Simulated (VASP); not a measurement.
Crystal: MgSi2N2.

```xyz
5
Lattice="-1.9591 1.9591 4.4891 1.9591 -1.9591 4.4891 1.9591 1.9591 -4.4891" Properties=species:S:1:pos:R:3 pbc="T T T"
Mg    0.0000    0.0000    0.0000
Si    0.0000    0.0000    3.3668
Si    0.0000    0.0000    5.6113
N     0.0000    1.9591    2.2445
N     1.9591    0.0000    2.2445
```

* Program: VASP 6.6.1
* Task: relaxation of cell and atoms
* Functional: PBE
* Potentials or basis: VASP PAW PBE potentials, release 64 (Mg_sv, Si, N)
* Cutoff: 600 eV
* k mesh: 6 × 6 × 6
* Occupations: gaussian, width 0.1 eV
* Spin: no spin polarisation

At the start: pressure -19.8 GPa; volume 13.78 Å³/atom.

Problem. Where does the relaxation end?

Solution. Over 9 steps the energy falls by 576.4 meV/atom and the volume is 11.02 Å³/atom (-20.1 %); space group I4/mmm (No. 139, to 0.05 Å).

Step by step:
```tsv
step	energy change (eV)	largest force (eV/Å)	pressure (GPa)	volume (Å³)
1	0.0000	4.9970	-19.84	68.92
2	-2.7723	1.0844	2.41	53.25
3	-2.7797	0.8378	5.45	52.48
4	-2.8715	0.0458	-0.14	54.64
5	-2.8732	0.0466	0.32	54.42
6	-2.8732	0.0705	0.43	54.37
7	-2.8779	0.0985	0.10	54.66
8	-2.8797	0.1630	-0.24	55.04
9	-2.8818	0.0044	0.36	55.09
```

Final structure:
```
Mg Si N
1.0
    -1.82609    1.82609    4.12999
     1.82609   -1.82609    4.12999
     1.82609    1.82609   -4.12999
Mg Si N
1 2 2
Direct
  0.00000 0.00000 0.00000
  0.33795 0.33795 0.00000
  0.66205 0.66205 0.00000
  0.75000 0.25000 0.50000
  0.25000 0.75000 0.50000
```

Caveat: the k points lie up to 0.41 Å⁻¹ apart in the final cell; the cutoff is under 1.25 times the usual one of these potentials, so pressure, stress and relaxed cells hold a basis-set (Pulay) error; the volume moved by over 15 % at a fixed basis, so the end points are rough.

A closer look at the VASP input:

A setting needs another look in the VASP run above. ENCUT = 600 eV leaves little margin over the default cutoff (ENMAX) of the Mg_sv potential. An incomplete basis shows most in the stress, where it acts as a false pressure (Pulay stress), and so also in a relaxed cell. The usual choice for stresses is about 1.3 times the largest ENMAX.

So the calculation was run again with this line in the INCAR, and nothing else changed:

```
ENCUT = 650
```

|  | first run | second run |
| --- | --- | --- |
| relaxed volume per atom (Å³) | 11.02 | 11.05 |

Here the values hardly move, which could only be known by checking.

Both runs used VASP 6.6.1, the later one in a build with local bug fixes that don't change this comparison. The second took 5.8 min on one core of an Intel Xeon 6975P-C, on a shared host.

The run was launched with:

```sh
cat potpaw_PBE.64/Mg_sv/POTCAR potpaw_PBE.64/Si/POTCAR potpaw_PBE.64/N/POTCAR > POTCAR
mpirun -np 1 vasp_std > vasp.out
```
